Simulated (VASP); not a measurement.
# HfO2 (Fm-3m) in VASP: G0W0 quasiparticle levels with PBE

Aim: the G0W0 quasiparticle levels of HfO2 with PBE.

Program: VASP 6.6.1. These are calculated values, not measurements. Logs are shortened: lines on timing, memory, paths and dates and some standing lists are left out, and cuts for length are marked.

## Step 1: The cell of the first run

Symmetry: Fm-3m, No. 225, cubic system. Conventional cell: a = 5.058 Å, b = 5.058 Å, c = 5.058 Å, α = 90.00°, β = 90.00°, γ = 90.00°. Within 2.9 Å of Hf (site symmetry m-3m) lie 8 O at 2.19 Å. Within 2.9 Å of O (site symmetry -43m) lie 4 Hf at 2.19 Å and 6 O at 2.53 Å.

## Step 2: G0W0 quasiparticle levels, PBE

POSCAR

```
HfO2
1.0
    0.0000000000      2.5291823193      2.5291823193
    2.5291823193      0.0000000000      2.5291823193
    2.5291823193      2.5291823193      0.0000000000
Hf O
1 2
Direct
    0.0000000000      0.0000000000      0.0000000000
    0.2500000000      0.2500000000      0.2500000000
    0.7500000000      0.7500000000      0.7500000000
```

INCAR.step1

```
PREC = Accurate
ENCUT = 500
EDIFF = 1E-8
ISMEAR = 0
SIGMA = 0.01
LREAL = F
LASPH = T
NELM = 100
ALGO = Normal
LWAVE = T
LCHARG = F
GGA = PE
```

INCAR.step2

```
PREC = Accurate
ENCUT = 500
EDIFF = 1E-8
ISMEAR = 0
SIGMA = 0.01
LREAL = F
LASPH = T
NELM = 1
ALGO = Exact
LWAVE = T
LCHARG = F
GGA = PE
NBANDS = 64
LOPTICS = T
ISTART = 1
```

INCAR.step3

```
PREC = Accurate
ENCUT = 500
EDIFF = 1E-8
ISMEAR = 0
SIGMA = 0.01
LREAL = F
LASPH = T
ALGO = EVGW0
LWAVE = F
LCHARG = F
GGA = PE
NELMGW = 1
NBANDS = 64
ENCUTGW = 80.0
NOMEGA = 48
PRECFOCK = Fast
ISTART = 1
NBANDSGW = 20
```

KPOINTS

```
Automatic mesh
0
Gamma
  6 6 6
```

Potentials or basis: VASP PAW PBE potentials, release 64 (Hf_sv_GW, O_GW).

Started as:

```
cat potpaw_PBE.64/Hf_sv_GW/POTCAR potpaw_PBE.64/O_GW/POTCAR > POTCAR
cp INCAR.step1 INCAR
mpirun -np 1 vasp_std > vasp.out
cp INCAR.step2 INCAR
mpirun -np 1 vasp_std > vasp.out
cp INCAR.step3 INCAR
mpirun -np 1 vasp_std > vasp.out
```

OUTCAR:

```text
PREC = Accurate
   ENCUT = 500
   EDIFF = 1E-8
   ISMEAR = 0
   LREAL = F
   LASPH = T
   GGA = PE
   NELMGW = 1
   ENCUTGW = 80.0
   PRECFOCK = Fast
   ISTART = 1

 ion  position               nearest neighbor table
   1  0.000  0.000  0.000-   3 2.19   3 2.19   3 2.19   2 2.19   2 2.19   2 2.19   3 2.19   2 2.19

   2  0.250  0.250  0.250-   1 2.19   1 2.19   1 2.19   1 2.19
   3  0.750  0.750  0.750-   1 2.19   1 2.19   1 2.19   1 2.19

  LATTYP: Found a face centered cubic cell.
 ALAT       =     5.0583646386

  Lattice vectors:

 A1 = (   0.0000000000,   2.5291823193,   2.5291823193)
 A2 = (   2.5291823193,   0.0000000000,   2.5291823193)
 A3 = (   2.5291823193,   2.5291823193,   0.0000000000)

Analysis of symmetry for initial positions (statically):
=====================================================================
 Subroutine PRICEL returns:
 Original cell was already a primitive cell.

 Routine SETGRP: Setting up the symmetry group for a
 face centered cubic supercell.

 Subroutine GETGRP returns: Found 48 space group operations
 (whereof 48 operations were pure point group operations)
 out of a pool of 48 trial point group operations.

The static configuration has the point symmetry O_h .

Analysis of symmetry for dynamics (positions and initial velocities):
=====================================================================
 Subroutine PRICEL returns:
 Original cell was already a primitive cell.

 Routine SETGRP: Setting up the symmetry group for a
 face centered cubic supercell.

 Subroutine GETGRP returns: Found 48 space group operations
 (whereof 48 operations were pure point group operations)
 out of a pool of 48 trial point group operations.

The dynamic configuration has the point symmetry O_h .

 Subroutine INISYM returns: Found 48 space group operations
 (whereof 48 operations are pure point group operations),
 and found     1 'primitive' translations

----------------------------------------------------------------------------------------

                                     Primitive cell

  volume of cell :      32.3572

  direct lattice vectors                    reciprocal lattice vectors
     0.000000000  2.529182319  2.529182319    -0.197692351  0.197692351  0.197692351
     2.529182319  0.000000000  2.529182319     0.197692351 -0.197692351  0.197692351
     2.529182319  2.529182319  0.000000000     0.197692351  0.197692351 -0.197692351

  length of vectors
     3.576803938  3.576803938  3.576803938     0.342413197  0.342413197  0.342413197

  position of ions in fractional coordinates (direct lattice)
     0.000000000  0.000000000  0.000000000
     0.250000000  0.250000000  0.250000000
     0.750000000  0.750000000  0.750000000

  ion indices of the primitive-cell ions
   primitive index   ion index
                 1           1
                 2           2
                 3           3

----------------------------------------------------------------------------------------

 KPOINTS: Automatic mesh

Automatic generation of k-mesh.
 Grid dimensions read from file:
 generate k-points for:    6    6    6

 Generating k-lattice:

  Cartesian coordinates                     Fractional coordinates (reciprocal lattice)
    -0.032948725  0.032948725  0.032948725     0.166666667  0.000000000  0.000000000
     0.032948725 -0.032948725  0.032948725     0.000000000  0.166666667  0.000000000
     0.032948725  0.032948725 -0.032948725     0.000000000  0.000000000  0.166666667

  Length of vectors
     0.057068866  0.057068866  0.057068866

  Shift w.r.t. Gamma in fractional coordinates (k-lattice)
     0.000000000  0.000000000  0.000000000

 Subroutine IBZKPT returns following result:
 ===========================================

 Found     16 irreducible k-points:

 Following reciprocal coordinates:
            Coordinates               Weight
  0.000000  0.000000  0.000000      1.000000
  0.166667  0.000000  0.000000      8.000000
  0.333333  0.000000  0.000000      8.000000
  0.500000  0.000000  0.000000      4.000000
  0.166667  0.166667  0.000000      6.000000
  0.333333  0.166667  0.000000     24.000000
[... 8 lines left out ...]
 -0.333333  0.333333  0.166667     24.000000
 -0.333333  0.500000  0.166667     12.000000
   k-points           NKPTS =     16   k-points in BZ     NKDIM =    216   number of bands    NBANDS=     64
   number of dos      NEDOS =    301   number of ions     NIONS =      3
   total plane-waves  NPLWV =  21952
   dimension x,y,z NGX =    28 NGY =   28 NGZ =   28
   dimension x,y,z NGXF=    56 NGYF=   56 NGZF=   56
   ions per type =               1   2
   NGX,Y,Z   is equivalent  to a cutoff of  13.01, 13.01, 13.01 a.u.
   NGXF,Y,Z  is equivalent  to a cutoff of  26.03, 26.03, 26.03 a.u.
 SYSTEM =  unknown system
   PREC   = accura    normal or accurate (medium, high low for compatibility)
   ISTART =      1    job   : 0-new  1-cont  2-samecut
   ICHARG =      0    charge: 1-file 2-atom 10-const
   ISPIN  =      1    spin polarized calculation?
   LNONCOLLINEAR =      F non collinear calculations
   LSORBIT =      F    spin-orbit coupling
   LASPH  =      T    aspherical Exc in radial PAW
   ENCUT  =  500.0 eV  36.75 Ry    6.06 a.u.   6.52  6.52  6.52*2*pi/ulx,y,z
   NELM   =     60;   NELMIN=  2; NELMDL=  0     # of ELM steps
   EDIFF  = 0.1E-07   stopping-criterion for ELM
   LREAL  =      F    real-space projection
   EDIFFG = 0.1E-06   stopping-criterion for IOM
   NSW    =      0    number of steps for IOM
   IBRION =     -1    ionic relax: 0-MD 1-quasi-New 2-CG
   NFREE  =      0    steps in history (QN), initial steepest desc. (CG)
   ISIF   =      0    stress and relaxation
   ISYM   =      3    0-nonsym 1-usesym 2-fastsym
   POTIM  = 0.5000    time-step for ionic-motion
   TEBEG  =    0.0;   TEEND  =   0.0 temperature during run
   PSTRESS=    0.0 pullay stress
   NELECT =      24.0000    total number of electrons
   NUPDOWN=      -1.0000    fix difference up-down
   EMIN   =  10.00;   EMAX   =-10.00  energy-range for DOS
   EFERMI =   0.00;   METHOD = LEGACY
   ISMEAR =     0;   SIGMA  =   0.01  broadening in eV -4-tet -1-fermi 0-gaus
   EFERMI_NEDOS =   21; number of points for ismear=-14 and -15
   IALGO  =     38    algorithm
   IMIX   =      4    mixing-type and parameters
     AMIX     =   0.40;   BMIX     =  1.00
     AMIX_MAG =   1.60;   BMIX_MAG =  1.00
  volume/ion in A,a.u.               =      10.79        72.79
  Fermi-wavevector in a.u.,A,eV,Ry     =   1.481910  2.800403 29.879166  2.196057
  Thomas-Fermi vector in A             =   2.595761
   LORBIT       =      0    0 simple, 1 ext, 2 COOP (PROOUT), +10 PAW based schemes
   GGA     = PE    functional components
   LHFCALC =     T    Hartree Fock is set to
   PRECFOCK=fast      Normal, Fast or Accurate (Low or Medium for compatibility)
   ENCUT4O =  -1.0   cutoff for four orbital integrals eV
   NKREDX  =     1    reduce k-point grid by
   NKREDY  =     1    reduce k-point grid by
   NKREDZ  =     1    reduce k-point grid by
   AEXX    =    1.0000 exact exchange contribution
   HFSCREEN=    0.0000 screening length (either q_TF or 0.3 A-1)
   HFSCREENC=   0.0000 screening length for correlation (either q_TF or 0.3 A-1)
   ENCUTFOCK=  -1.0 apply spherical cutoff to Coloumb kernel
   IVDW    =     0    specifies the selected vdW correction
   LEPSILON=     F    determine dielectric tensor
   LRPA    =     F    only Hartree local field effects (RPA)
   LRPAFORCE           =     F    calculate RPA forces
   ENCUTGW             =  80.0    cutoff for response function in eV
   ENCUTGWSOFT         =  64.0    soft cutoff for Coulomb kernel in GW response function in eV
   ENCUTLF             =  -1.0    cutoff for local field effects
   NELMGW              =     1    number of iterations in solving QP/BSE equation
   NELMHF              =     1    number of iterations in the inner HF iteration
   NKREDLFX            =     1    NKREDLFY  =   1   NKREDLFZ  =   1
 non-spin polarized calculation
 Gauss-broadening in eV      SIGMA  =   0.01
  energy-cutoff  :      500.00
  volume of cell :       32.36
 maximum number of plane-waves:       869
 NGX is ok and might be reduce to    28
  NGX = 16; NGY = 16; NGZ = 16
   NGX = 13   NGY = 13   NGZ = 13
 maximum number of plane-waves:        60
 NGX is ok and might be reduce to    14

 QP shifts <psi_nk| G(iteration)W_0 |psi_nk>: iteration 1
 for sc-GW calculations column KS-energies equals QP-energies in previous step
 and V_xc(KS)=  KS-energies - (<T + V_ion + V_H > + <T+V_H+V_ion>^1  + <V_x>^1)

 k-point   1 :       0.0000    0.0000    0.0000
  band No.  KS-energies  QP-energies   sigma(KS)   V_xc(KS)     V^pw_x(r,r')   Z            occupation Imag(sigma)

      1     -54.0972     -55.6873     -23.1726     -20.6397     -35.0653       0.6278       2.0000       1.9010
      2     -22.5631     -24.6447     -22.0158     -19.3340     -28.0452       0.7762       2.0000       0.6604
      3     -22.5631     -24.6447     -22.0158     -19.3340     -28.0452       0.7762       2.0000       0.6604
      4     -22.5631     -24.6447     -22.0158     -19.3340     -28.0452       0.7762       2.0000       0.6604
      5     -11.7556     -13.6375     -21.1794     -18.5346     -30.3601       0.7115       2.0000       1.4697
      6      -8.6494     -10.5755     -23.3186     -20.7254     -32.0618       0.7428       2.0000       1.2158
[... 12 lines left out ...]
     19      21.2478      22.0765      -9.2476     -10.2400      -4.3020       0.8350       0.0000      -0.4412
     20      21.2478      22.0765      -9.2476     -10.2400      -4.3020       0.8350       0.0000      -0.4412

 k-point   2 :       0.1667    0.0000    0.0000
  band No.  KS-energies  QP-energies   sigma(KS)   V_xc(KS)     V^pw_x(r,r')   Z            occupation Imag(sigma)

      1     -54.0936     -55.6895     -23.1775     -20.6420     -35.0651       0.6294       2.0000       1.9029
      2     -22.6819     -24.7420     -21.9323     -19.2486     -28.0879       0.7676       2.0000       0.7285
      3     -22.5757     -24.6609     -22.0121     -19.3253     -28.0504       0.7761       2.0000       0.6685
      4     -22.5757     -24.6609     -22.0121     -19.3253     -28.0504       0.7761       2.0000       0.6685
      5     -11.3945     -13.2899     -21.4192     -18.7714     -30.4499       0.7159       2.0000       1.4167
      6      -8.9462     -10.8687     -23.0686     -20.4747     -31.8346       0.7412       2.0000       1.2390
[... 12 lines left out ...]
     19      20.4561      21.3310     -10.7407     -11.8041      -5.7082       0.8227       0.0000      -0.4943
     20      22.1766      23.1195      -9.6040     -10.7396      -4.5314       0.8304       0.0000      -0.5129
[... 294 lines left out ...]
      3     -22.8070     -24.8666     -21.8605     -19.1700     -28.1372       0.7655       2.0000       0.7985
      4     -22.6636     -24.7553     -21.9750     -19.2584     -28.0764       0.7700       2.0000       0.7217
      5      -9.9660     -11.8628     -22.4305     -19.8264     -31.1824       0.7284       2.0000       1.2760
      6      -9.6767     -11.5905     -22.6634     -20.0608     -31.2911       0.7354       2.0000       1.2339
[... 12 lines left out ...]
     19      20.6828      21.6343     -13.0509     -14.2190      -7.8880       0.8145       0.0000      -0.5432
     20      23.9366      25.1716     -11.4274     -12.9371      -5.9128       0.8181       0.0000      -0.6956

 k-point  16 :      -0.3333    0.5000    0.1667
  band No.  KS-energies  QP-energies   sigma(KS)   V_xc(KS)     V^pw_x(r,r')   Z            occupation Imag(sigma)

      1     -54.0781     -55.7228     -23.1992     -20.6530     -35.0637       0.6460       2.0000       1.9105
      2     -22.9546     -24.9881     -21.7489     -19.0810     -28.1933       0.7622       2.0000       0.8756
      3     -22.7802     -24.8537     -21.8893     -19.1830     -28.1229       0.7662       2.0000       0.7862
      4     -22.6922     -24.7850     -21.9606     -19.2343     -28.0806       0.7676       2.0000       0.7389
      5      -9.8898     -11.7807     -22.4837     -19.8892     -31.2917       0.7288       2.0000       1.2815
      6      -9.6600     -11.5852     -22.7100     -20.1036     -31.2572       0.7387       2.0000       1.2144
[... 12 lines left out ...]
     19      21.4011      22.3578     -13.0783     -14.2510      -7.7630       0.8158       0.0000      -0.6327
     20      21.8716      23.1065     -11.5882     -13.0990      -6.3305       0.8174       0.0000      -0.5580
```

Wall time 7.6 min (1 thread of AMD EPYC 9R45 (Zen 5), shared host); peak memory 0.41 GiB.

What came out:

| Quantity | Value |
| --- | --- |
| Band gap on the k mesh, mean-field level | 3.81 eV, direct |
| Quasiparticle gap | 5.06 eV |
| Least direct quasiparticle gap | 5.06 eV |

Caveat: screening cutoff and mesh are small and nothing is extrapolated, so the quasiparticle values aren't converged; spin-orbit coupling is left out, which moves the levels of the heavy elements. A k mesh can miss the band edges.

Checking the settings:

There is a fault in the input of the VASP run above. The frequency grid, with NOMEGA = 48 and OMEGAMAX left to VASP, is too coarse. By default VASP stretches the grid to reach the deepest valence level, and Hf_sv_GW holds deep semicore states, so few points are left for the transitions near the gap.

The run was repeated with these lines in the INCAR, all else as before:

```
NOMEGA = 96
OMEGAMAX = 30
```

A third run, with NOMEGA = 192, tests whether that is enough.

|  | first run | second run | third run |
| --- | --- | --- | --- |
| quasiparticle gap (eV) | 5.06 | 4.96 | 4.95 |

The coarse grid made the gap 0.10 eV wider than the second run's. Refining further moves it by only 0.01 eV, so about 4.95 eV is the value to keep from these settings. The k mesh, the bands and the response cutoff are unchanged, so this says nothing about their convergence.

All runs used VASP 6.6.1, the later ones in a build with local bug fixes that don't change this comparison. The second took 16 min on one core of an Intel Xeon Platinum 8375C, on a shared host.
